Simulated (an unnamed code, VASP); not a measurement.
## One calculation of MgO, two programs

```
CELL_PARAMETERS angstrom
0.00000 2.13515 2.13515
2.13515 0.00000 2.13515
2.13515 2.13515 0.00000
ATOMIC_POSITIONS crystal
Mg 0.00000 0.00000 0.00000
O 0.50000 0.50000 0.50000
```

Alike in both runs: task single point; functional LDA; k mesh 10 × 10 × 10; occupations gaussian, width 0.05 eV; no spin polarisation.

|  | VASP | unnamed code |
| --- | --- | --- |
| version | VASP 6.6.1 | unnamed code |
| potentials or method | VASP PAW LDA potentials, release 64 (Mg_sv, O), cutoff 600 eV | scalar-relativistic, plane waves, PAW |
| valence electrons in the cell | 16 | 16 |

The unnamed code gave:

| Quantity | Value |
| --- | --- |
| gap on the k mesh at the Fermi level (eV) | 4.27 |
| least direct gap on the mesh (eV) | 4.27 |

Q: What did VASP give for the same quantities?

A: gap on the k mesh at the Fermi level (eV): 4.29; least direct gap on the mesh (eV): 4.29.

LDA's correlation is that of Perdew and Zunger in VASP and of Perdew and Wang (1992) in the unnamed code.

Noted on VASP's run: the cutoff is short for stress, so the pressure is rough.

Follow-up:

A setting needs another look in the VASP run above. ENCUT = 600 eV leaves little margin over the default cutoff (ENMAX) of the Mg_sv potential. An incomplete basis shows most in the stress, where it acts as a false pressure (Pulay stress), and so also in a relaxed cell. The usual choice for stresses is about 1.3 times the largest ENMAX.

The run was repeated with this line in the INCAR, and nothing else changed:

```
ENCUT = 650
```

|  | first run | second run |
| --- | --- | --- |
| pressure (GPa) | -11.45 | -11.79 |
| gap on the k mesh (eV) | 4.29 | 4.29 |

With the change the pressure falls by 0.34 GPa. As far as this setting goes, the second run's values are the better ones. The other settings and the input cell are as before, and weren't tested.

Both runs used VASP 6.6.1, the later one in a build with local bug fixes that don't change this comparison.

Launch command of the VASP run:

```sh
cat potpaw_LDA.64/Mg_sv/POTCAR potpaw_LDA.64/O/POTCAR > POTCAR
mpirun -np 1 vasp_std > vasp.out
```
